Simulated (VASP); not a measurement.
## Hf2F3: relaxation of cell and atoms with PBE

Crystal: Hf2F3.

```
Hf F
1.0
     4.46185    0.00000    0.00000
     0.00000    4.46185    0.00000
     0.00000    0.00000    4.46185
Hf F
2 3
Cartesian
  2.2309 2.2309 2.2309
  0.0000 0.0000 0.0000
  0.0000 2.2309 2.2309
  2.2309 0.0000 2.2309
  2.2309 2.2309 0.0000
```

```json
{
  "Program": "VASP 6.6.1",
  "Task": "relaxation of cell and atoms",
  "Functional": "PBE",
  "Potentials or basis": "VASP PAW PBE potentials, release 64 (Hf_pv, F)",
  "Cutoff": "600 eV",
  "k mesh": "4 × 4 × 4",
  "Occupations": "gaussian, width 0.1 eV",
  "Spin": "no spin polarisation",
  "Dipole correction": "no",
  "Further INCAR settings": "ALGO = Normal; EDIFF = 1e-06; IBRION = 2; EDIFFG = -0.04; NSW = 90; ISIF = 3"
}
```

```yaml
Relaxed_volume: 16.40 Å³/atom
Relaxed_cell: a = 4.345 Å, b = 4.345 Å, c = 4.345 Å, α = 90.00°, β = 90.00°, γ = 90.00°
Space_group_after_relaxing_to_0.05_Å: Pm-3m (No. 221)
Energy_gained_by_relaxing: 24.8 meV/atom
Ionic_steps: 3
Pressure_after_relaxing: 0.0 GPa
```

Step by step:
```tsv
step	energy change (eV)	largest force (eV/Å)	pressure (GPa)	volume (Å³)
1	0.0000	0.0000	-5.47	88.83
2	-0.1224	0.0000	0.77	81.25
3	-0.1242	0.0000	0.00	82.01
```

Final structure:
```yaml
crystal:
  lattice:
    - [4.34464, 0.00000, 0.00000]
    - [0.00000, 4.34464, 0.00000]
    - [0.00000, 0.00000, 4.34464]
  atoms:
    - { symbol: Hf, position: [0.50000, 0.50000, 0.50000] }
    - { symbol: Hf, position: [0.00000, 0.00000, 0.00000] }
    - { symbol: F, position: [0.00000, 0.50000, 0.50000] }
    - { symbol: F, position: [0.50000, 0.00000, 0.50000] }
    - { symbol: F, position: [0.50000, 0.50000, 0.00000] }
```

Levels at points of the mesh, in eV from the Fermi level:
```tsv
k point	band 18	band 19	band 20	band 21	band 22	band 23
(0.00, 0.00, 0.00)	-7.58	-3.55	-0.75	-0.75	-0.75	-0.58
(0.50, 0.00, 0.00)	-7.65	-1.32	-0.04	0.09	0.12	0.75
(0.50, 0.50, 0.00)	-7.15	-0.24	-0.19	0.19	0.19	0.90
(0.50, 0.50, 0.50)	-7.13	-0.09	-0.09	-0.09	0.02	1.52
```

It took 110 s on 1 thread of Intel Xeon 8259CL, on a shared host, peak memory 0.22 GiB.

Caveat: the bands computed are all filled at some k points, so no gap is given; spin-orbit coupling is left out, which moves the levels of the heavy elements.

Follow-up:

The output of the VASP run above holds a warning:

```
Your highest band is occupied at some k-points! Unless you are
performing a calculation for an insulator or semiconductor, without
unoccupied bands, you have included TOO FEW BANDS!! Please increase
the parameter NBANDS in file INCAR to ensure that the highest band
is unoccupied at all k-points. It is always recommended to include
a few unoccupied bands to accelerate the convergence of
molecular-dynamics runs (even for insulators or semiconductors),
since the presence of unoccupied bands improves wavefunction
prediction and helps to suppress 'band-crossings'.
```

With 24 bands the highest one wasn't always empty. A run without an empty band can't tell whether further states should be occupied, and if they should, its results are off.

So the calculation was run again with this line in the INCAR, all else as before:

```
NBANDS = 34
```

The warning no longer appears.

|  | first run | second run |
| --- | --- | --- |
| relaxed volume per atom (Å³) | 16.40 | 16.40 |
| relaxed length of the first cell vector (Å) | 4.345 | 4.345 |

Here the values hardly move, which could only be known by checking.

Both runs used VASP 6.6.1, the later one in a build with local bug fixes. The second took 56 s on one core of an Intel Xeon 6975P-C, on a shared host.

The run was launched with:

```sh
cat potpaw_PBE.64/Hf_pv/POTCAR potpaw_PBE.64/F/POTCAR > POTCAR
mpirun -np 1 vasp_std > vasp.out
```
